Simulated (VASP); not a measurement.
# PbSe (F-43m) in VASP: G0W0 quasiparticle levels with LDA

Aim: the G0W0 quasiparticle levels of PbSe with LDA.

Program: VASP 6.6.1. These are calculated values, not measurements. Logs are shortened: lines on timing, memory, paths and dates and some standing lists are left out, and cuts for length are marked.

## 1. The cell of the first run

The structure is cubic, space group F-43m (No. 216). The conventional cell has a = 6.846 Å, b = 6.846 Å, c = 6.846 Å, α = 90.00°, β = 90.00°, γ = 90.00°. Within 3.9 Å of Pb (site symmetry -43m) lie 4 Se at 2.96 Å. Within 3.9 Å of Se (site symmetry -43m) lie 4 Pb at 2.96 Å.

## 2. G0W0 quasiparticle levels, LDA

Contents of POSCAR:

```
PbSe
1.0
    0.0000000000      3.4232041400      3.4232041400
    3.4232041400      0.0000000000      3.4232041400
    3.4232041400      3.4232041400      0.0000000000
Pb Se
1 1
Direct
    0.0000000000      0.0000000000      0.0000000000
    0.2500000000      0.2500000000      0.2500000000
```

Contents of INCAR.step1:

```
PREC = Accurate
ENCUT = 500
EDIFF = 1E-8
ISMEAR = 0
SIGMA = 0.01
LREAL = F
LASPH = T
NELM = 80
ALGO = Normal
LWAVE = T
LCHARG = F
```

Contents of INCAR.step2:

```
PREC = Accurate
ENCUT = 500
EDIFF = 1E-8
ISMEAR = 0
SIGMA = 0.01
LREAL = F
LASPH = T
NELM = 1
ALGO = Exact
LWAVE = T
LCHARG = F
NBANDS = 41
LOPTICS = T
ISTART = 1
```

Contents of INCAR.step3:

```
PREC = Accurate
ENCUT = 500
EDIFF = 1E-8
ISMEAR = 0
SIGMA = 0.01
LREAL = F
LASPH = T
ALGO = EVGW0
LWAVE = F
LCHARG = F
NELMGW = 1
NBANDS = 41
ENCUTGW = 60
NOMEGA = 48
PRECFOCK = Fast
ISTART = 1
NBANDSGW = 19
```

Contents of KPOINTS:

```
regular mesh
0
Gamma
  2 2 2
```

Potentials or basis: VASP PAW LDA potentials, release 64 (Pb_d_GW, Se_GW).

Run with:

```console
cat potpaw_LDA.64/Pb_d_GW/POTCAR potpaw_LDA.64/Se_GW/POTCAR > POTCAR
cp INCAR.step1 INCAR
mpirun -np 1 vasp_std > vasp.out
cp INCAR.step2 INCAR
mpirun -np 1 vasp_std > vasp.out
cp INCAR.step3 INCAR
mpirun -np 1 vasp_std > vasp.out
```

OUTCAR:

```text
PREC = Accurate
   ENCUT = 500
   EDIFF = 1E-8
   ISMEAR = 0
   LREAL = F
   LASPH = T
   NELMGW = 1
   ENCUTGW = 60
   PRECFOCK = Fast
   ISTART = 1

 ion  position               nearest neighbor table
   1  0.000  0.000  0.000-   2 2.96   2 2.96   2 2.96   2 2.96
   2  0.250  0.250  0.250-   1 2.96   1 2.96   1 2.96   1 2.96

  LATTYP: Found a face centered cubic cell.
 ALAT       =     6.8464082800

  Lattice vectors:

 A1 = (   0.0000000000,   3.4232041400,   3.4232041400)
 A2 = (   3.4232041400,   0.0000000000,   3.4232041400)
 A3 = (   3.4232041400,   3.4232041400,   0.0000000000)

Analysis of symmetry for initial positions (statically):
=====================================================================
 Subroutine PRICEL returns:
 Original cell was already a primitive cell.

 Routine SETGRP: Setting up the symmetry group for a
 face centered cubic supercell.

 Subroutine GETGRP returns: Found 24 space group operations
 (whereof 24 operations were pure point group operations)
 out of a pool of 48 trial point group operations.

The static configuration has the point symmetry T_d .

Analysis of symmetry for dynamics (positions and initial velocities):
=====================================================================
 Subroutine PRICEL returns:
 Original cell was already a primitive cell.

 Routine SETGRP: Setting up the symmetry group for a
 face centered cubic supercell.

 Subroutine GETGRP returns: Found 24 space group operations
 (whereof 24 operations were pure point group operations)
 out of a pool of 48 trial point group operations.

The dynamic configuration has the point symmetry T_d .

 Subroutine INISYM returns: Found 24 space group operations
 (whereof 24 operations are pure point group operations),
 and found     1 'primitive' translations

----------------------------------------------------------------------------------------

                                     Primitive cell

  volume of cell :      80.2284

  direct lattice vectors                    reciprocal lattice vectors
     0.000000000  3.423204140  3.423204140    -0.146061987  0.146061987  0.146061987
     3.423204140  0.000000000  3.423204140     0.146061987 -0.146061987  0.146061987
     3.423204140  3.423204140  0.000000000     0.146061987  0.146061987 -0.146061987

  length of vectors
     4.841141722  4.841141722  4.841141722     0.252986783  0.252986783  0.252986783

  position of ions in fractional coordinates (direct lattice)
     0.000000000  0.000000000  0.000000000
     0.250000000  0.250000000  0.250000000

  ion indices of the primitive-cell ions
   primitive index   ion index
                 1           1
                 2           2

----------------------------------------------------------------------------------------

 KPOINTS: regular mesh

Automatic generation of k-mesh.
 Grid dimensions read from file:
 generate k-points for:    2    2    2

 Generating k-lattice:

  Cartesian coordinates                     Fractional coordinates (reciprocal lattice)
    -0.073030994  0.073030994  0.073030994     0.500000000  0.000000000  0.000000000
     0.073030994 -0.073030994  0.073030994     0.000000000  0.500000000  0.000000000
     0.073030994  0.073030994 -0.073030994     0.000000000  0.000000000  0.500000000

  Length of vectors
     0.126493392  0.126493392  0.126493392

  Shift w.r.t. Gamma in fractional coordinates (k-lattice)
     0.000000000  0.000000000  0.000000000

 Subroutine IBZKPT returns following result:
 ===========================================

 Found      3 irreducible k-points:

 Following reciprocal coordinates:
            Coordinates               Weight
  0.000000  0.000000  0.000000      1.000000
  0.500000  0.000000  0.000000      4.000000
  0.500000  0.500000  0.000000      3.000000
   k-points           NKPTS =      3   k-points in BZ     NKDIM =      8   number of bands    NBANDS=     41
   number of dos      NEDOS =    301   number of ions     NIONS =      2
   total plane-waves  NPLWV =  46656
   dimension x,y,z NGX =    36 NGY =   36 NGZ =   36
   dimension x,y,z NGXF=    72 NGYF=   72 NGZF=   72
   ions per type =               1   1
   NGX,Y,Z   is equivalent  to a cutoff of  12.36, 12.36, 12.36 a.u.
   NGXF,Y,Z  is equivalent  to a cutoff of  24.72, 24.72, 24.72 a.u.
 SYSTEM =  unknown system
   PREC   = accura    normal or accurate (medium, high low for compatibility)
   ISTART =      1    job   : 0-new  1-cont  2-samecut
   ICHARG =      0    charge: 1-file 2-atom 10-const
   ISPIN  =      1    spin polarized calculation?
   LNONCOLLINEAR =      F non collinear calculations
   LSORBIT =      F    spin-orbit coupling
   LASPH  =      T    aspherical Exc in radial PAW
   ENCUT  =  500.0 eV  36.75 Ry    6.06 a.u.   8.83  8.83  8.83*2*pi/ulx,y,z
   NELM   =     60;   NELMIN=  2; NELMDL=  0     # of ELM steps
   EDIFF  = 0.1E-07   stopping-criterion for ELM
   LREAL  =      F    real-space projection
   EDIFFG = 0.1E-06   stopping-criterion for IOM
   NSW    =      0    number of steps for IOM
   IBRION =     -1    ionic relax: 0-MD 1-quasi-New 2-CG
   NFREE  =      0    steps in history (QN), initial steepest desc. (CG)
   ISIF   =      0    stress and relaxation
   ISYM   =      3    0-nonsym 1-usesym 2-fastsym
   POTIM  = 0.5000    time-step for ionic-motion
   TEBEG  =    0.0;   TEEND  =   0.0 temperature during run
   PSTRESS=    0.0 pullay stress
   NELECT =      22.0000    total number of electrons
   NUPDOWN=      -1.0000    fix difference up-down
   EMIN   =  10.00;   EMAX   =-10.00  energy-range for DOS
   EFERMI =   0.00;   METHOD = LEGACY
   ISMEAR =     0;   SIGMA  =   0.01  broadening in eV -4-tet -1-fermi 0-gaus
   EFERMI_NEDOS =   21; number of points for ismear=-14 and -15
   IALGO  =     38    algorithm
   IMIX   =      4    mixing-type and parameters
     AMIX     =   0.40;   BMIX     =  1.00
     AMIX_MAG =   1.60;   BMIX_MAG =  1.00
  volume/ion in A,a.u.               =      40.11       270.70
  Fermi-wavevector in a.u.,A,eV,Ry     =   1.063587  2.009888 15.391139  1.131217
  Thomas-Fermi vector in A             =   2.199077
   LORBIT       =      0    0 simple, 1 ext, 2 COOP (PROOUT), +10 PAW based schemes
   GGA     = CA    functional components
   LHFCALC =     T    Hartree Fock is set to
   PRECFOCK=fast      Normal, Fast or Accurate (Low or Medium for compatibility)
   ENCUT4O =  -1.0   cutoff for four orbital integrals eV
   NKREDX  =     1    reduce k-point grid by
   NKREDY  =     1    reduce k-point grid by
   NKREDZ  =     1    reduce k-point grid by
   AEXX    =    1.0000 exact exchange contribution
   HFSCREEN=    0.0000 screening length (either q_TF or 0.3 A-1)
   HFSCREENC=   0.0000 screening length for correlation (either q_TF or 0.3 A-1)
   ENCUTFOCK=  -1.0 apply spherical cutoff to Coloumb kernel
   IVDW    =     0    specifies the selected vdW correction
   LEPSILON=     F    determine dielectric tensor
   LRPA    =     F    only Hartree local field effects (RPA)
   LRPAFORCE           =     F    calculate RPA forces
   ENCUTGW             =  60.0    cutoff for response function in eV
   ENCUTGWSOFT         =  48.0    soft cutoff for Coulomb kernel in GW response function in eV
   ENCUTLF             =  -1.0    cutoff for local field effects
   NELMGW              =     1    number of iterations in solving QP/BSE equation
   NELMHF              =     1    number of iterations in the inner HF iteration
   NKREDLFX            =     1    NKREDLFY  =   1   NKREDLFZ  =   1
 non-spin polarized calculation
 Gauss-broadening in eV      SIGMA  =   0.01
  energy-cutoff  :      500.00
  volume of cell :       80.23
 maximum number of plane-waves:      2085
 NGX is ok and might be reduce to    36
  NGX = 20; NGY = 20; NGZ = 20
   NGX = 17   NGY = 17   NGZ = 17
 maximum number of plane-waves:        92
 NGX is ok and might be reduce to    14

 QP shifts <psi_nk| G(iteration)W_0 |psi_nk>: iteration 1
 for sc-GW calculations column KS-energies equals QP-energies in previous step
 and V_xc(KS)=  KS-energies - (<T + V_ion + V_H > + <T+V_H+V_ion>^1  + <V_x>^1)

 k-point   1 :       0.0000    0.0000    0.0000
  band No.  KS-energies  QP-energies   sigma(KS)   V_xc(KS)     V^pw_x(r,r')   Z            occupation Imag(sigma)

      1    -138.0371    -167.1378     -30.4368       6.2331     -36.1385       0.7936       2.0000       1.2371
      2     -15.9502     -24.8015     -20.7232      -9.8538     -25.2959       0.8143       2.0000       1.2015
      3     -15.9502     -24.8015     -20.7232      -9.8538     -25.2959       0.8143       2.0000       1.2015
      4     -15.9502     -24.8015     -20.7232      -9.8538     -25.2959       0.8143       2.0000       1.2015
      5     -15.9154     -24.7813     -20.7247      -9.8295     -25.2703       0.8137       2.0000       1.1697
      6     -15.9154     -24.7813     -20.7247      -9.8295     -25.2703       0.8137       2.0000       1.1697
      7     -12.0305     -13.1758     -13.8064     -12.3701     -19.3885       0.7974       2.0000       2.4285
      8      -5.6897      -6.8134     -13.5853     -12.2301     -15.8205       0.8292       2.0000       0.8874
      9      -0.8202      -1.4612     -12.3542     -11.5675     -14.5372       0.8149       2.0000       0.7216
     10      -0.8202      -1.4612     -12.3542     -11.5675     -14.5372       0.8149       2.0000       0.7216
     11      -0.8202      -1.4612     -12.3542     -11.5675     -14.5372       0.8149       2.0000       0.7216
     12       2.8138       4.0316      -7.9220      -9.3630      -5.5504       0.8451       0.0000      -0.6170
     13       2.8138       4.0316      -7.9220      -9.3630      -5.5504       0.8451       0.0000      -0.6170
     14       2.8138       4.0316      -7.9220      -9.3630      -5.5504       0.8451       0.0000      -0.6170
     15       5.2404       6.1986      -5.3233      -6.4334      -2.5396       0.8632       0.0000      -0.6803
     16       8.9801      10.3778      -6.4664      -8.0937      -3.4186       0.8589       0.0000      -0.8649
     17       8.9801      10.3778      -6.4664      -8.0937      -3.4186       0.8589       0.0000      -0.8649
     18       9.6278      10.9185      -4.9097      -6.3866      -1.7593       0.8739       0.0000      -0.9439
     19       9.6278      10.9185      -4.9097      -6.3866      -1.7593       0.8739       0.0000      -0.9439

 k-point   2 :       0.5000    0.0000    0.0000
  band No.  KS-energies  QP-energies   sigma(KS)   V_xc(KS)     V^pw_x(r,r')   Z            occupation Imag(sigma)

      1    -138.0369    -167.0389     -30.4368       6.2348     -36.1384       0.7909       2.0000       1.2370
      2     -15.9771     -24.7253     -20.6282      -9.8855     -25.2378       0.8143       2.0000       1.2324
      3     -15.9421     -24.7867     -20.7316      -9.8525     -25.2981       0.8130       2.0000       1.1946
      4     -15.9421     -24.7867     -20.7316      -9.8525     -25.2981       0.8130       2.0000       1.1946
      5     -15.9131     -24.7530     -20.7327      -9.8318     -25.2764       0.8109       2.0000       1.1687
      6     -15.9131     -24.7530     -20.7327      -9.8318     -25.2764       0.8109       2.0000       1.1687
      7     -11.4308     -12.5676     -14.1503     -12.7192     -19.6308       0.7944       2.0000       2.2825
      8      -7.1601      -8.6618     -13.2765     -11.4825     -16.0687       0.8371       2.0000       1.2057
      9      -1.3630      -2.0735     -12.0514     -11.1843     -14.2090       0.8194       2.0000       0.7493
     10      -1.3630      -2.0735     -12.0514     -11.1843     -14.2090       0.8194       2.0000       0.7493
     11      -1.2835      -1.9187     -10.9157     -10.1505     -12.4503       0.8301       2.0000       0.5923
     12       3.5772       4.8733      -7.8572      -9.3850      -5.4154       0.8483       0.0000      -0.6604
     13       3.5772       4.8733      -7.8572      -9.3850      -5.4154       0.8483       0.0000      -0.6604
     14       4.3162       5.8889      -8.6107     -10.4778      -6.2700       0.8423       0.0000      -0.6618
     15       7.0683       8.0977      -4.8435      -6.0329      -1.8613       0.8654       0.0000      -0.7721
     16       8.5230       9.9276      -6.3867      -8.0138      -3.5139       0.8633       0.0000      -0.8201
     17       9.0406      10.5342      -6.2313      -7.9621      -3.1680       0.8630       0.0000      -0.9053
     18       9.0406      10.5342      -6.2313      -7.9621      -3.1680       0.8630       0.0000      -0.9053
     19      10.7995      12.3855      -6.4511      -8.2838      -3.3042       0.8654       0.0000      -0.9668

 k-point   3 :       0.5000    0.5000    0.0000
  band No.  KS-energies  QP-energies   sigma(KS)   V_xc(KS)     V^pw_x(r,r')   Z            occupation Imag(sigma)

      1    -138.0369    -167.1348     -30.4367       6.2346     -36.1384       0.7935       2.0000       1.2370
      2     -15.9959     -24.7192     -20.5897      -9.8929     -25.2154       0.8155       2.0000       1.2481
      3     -15.9306     -24.7619     -20.7507      -9.8564     -25.3136       0.8106       2.0000       1.1870
      4     -15.9306     -24.7619     -20.7507      -9.8564     -25.3136       0.8106       2.0000       1.1870
      5     -15.9220     -24.7880     -20.7157      -9.8269     -25.2622       0.8142       2.0000       1.1754
      6     -15.9091     -24.7357     -20.7356      -9.8311     -25.2780       0.8095       2.0000       1.1666
      7     -11.1973     -12.2925     -14.2757     -12.8847     -19.7464       0.7874       2.0000       2.2441
      8      -7.5116      -9.1218     -13.3104     -11.3925     -16.1843       0.8396       2.0000       1.2559
      9      -2.0735      -2.8772     -11.6473     -10.6727     -13.7965       0.8246       2.0000       0.7989
     10      -2.0735      -2.8772     -11.6473     -10.6727     -13.7965       0.8246       2.0000       0.7989
     11       0.2540      -0.2269     -11.5817     -10.9971     -13.1522       0.8227       2.0000       0.5461
     12       1.2609       2.2524      -6.8792      -8.0451      -4.4686       0.8504       0.0000      -0.5750
     13       5.5513       7.3018      -8.6581     -10.7100      -6.0828       0.8531       0.0000      -0.8137
     14       5.5513       7.3018      -8.6581     -10.7100      -6.0828       0.8531       0.0000      -0.8137
     15       6.5204       7.8435      -6.3072      -7.8542      -3.5763       0.8553       0.0000      -0.7198
     16       8.5486       9.9206      -6.4952      -8.0837      -3.5563       0.8637       0.0000      -0.8503
     17      10.5050      12.3886      -6.3859      -8.5844      -3.2459       0.8568       0.0000      -0.9001
     18      10.6112      12.2403      -6.3959      -8.2832      -3.3557       0.8632       0.0000      -0.8900
     19      10.6112      12.2403      -6.3959      -8.2832      -3.3557       0.8632       0.0000      -0.8900
```

Wall time 43 s (1 thread of Intel Xeon 6975P-C (Granite Rapids), shared host); peak memory 0.62 GiB.

Results:

* Band gap on the k mesh, mean-field level: 1.01 eV, direct
* Quasiparticle gap: 2.48 eV
* Least direct quasiparticle gap: 2.48 eV

Mean-field levels at points of the mesh, in eV from the valence-band top:
```tsv
k point	band 7	band 8	band 9	band 10	band 11	band 12	band 13	band 14	band 15
(0.00, 0.00, 0.00)	-12.28	-5.94	-1.07	-1.07	-1.07	2.56	2.56	2.56	4.99
(0.50, 0.00, 0.00)	-11.68	-7.41	-1.62	-1.62	-1.54	3.32	3.32	4.06	6.81
(0.50, 0.50, 0.00)	-11.45	-7.77	-2.33	-2.33	0.00	1.01	5.30	5.30	6.27
```

Caveat: the k points lie up to 0.79 Å⁻¹ apart; screening cutoff and mesh are small and nothing is extrapolated, so the quasiparticle values aren't converged; spin-orbit coupling is left out, which moves the levels of the heavy elements.

Checking the settings:

The output of the VASP run above holds a warning:

```
Automatic setting of frequency mesh for GW failed. Frequency mesh
properly not suitable for determining QP energies. Consider
increasing number of kpoints.
```

The frequency grid, with NOMEGA = 48 and OMEGAMAX left to VASP, is too coarse for a Kohn–Sham gap of 1.01 eV. The warning speaks of k-points, but it appears when OMEGAMAX/NOMEGA is more than about half the Kohn–Sham gap, and a denser frequency grid ends it on the same k mesh.

So the calculation was run again with these lines in the INCAR, and nothing else changed:

```
NOMEGA = 96
OMEGAMAX = 30
```

The warning no longer appears. A third run, with NOMEGA = 192, tests whether that is enough.

|  | first run | second run | third run |
| --- | --- | --- | --- |
| quasiparticle gap (eV) | 2.48 | 1.55 | 1.54 |

The coarse grid made the gap 0.93 eV wider than the second run's. Refining further moves it by only 0.01 eV, so about 1.54 eV is the value to keep from these settings. The k mesh, the bands and the response cutoff are unchanged, so this says nothing about their convergence.

All runs used VASP 6.6.1, the later ones in a build with local bug fixes that don't change this comparison. The second took 48 s on one core of an Intel Xeon 6975P-C, on a shared host.
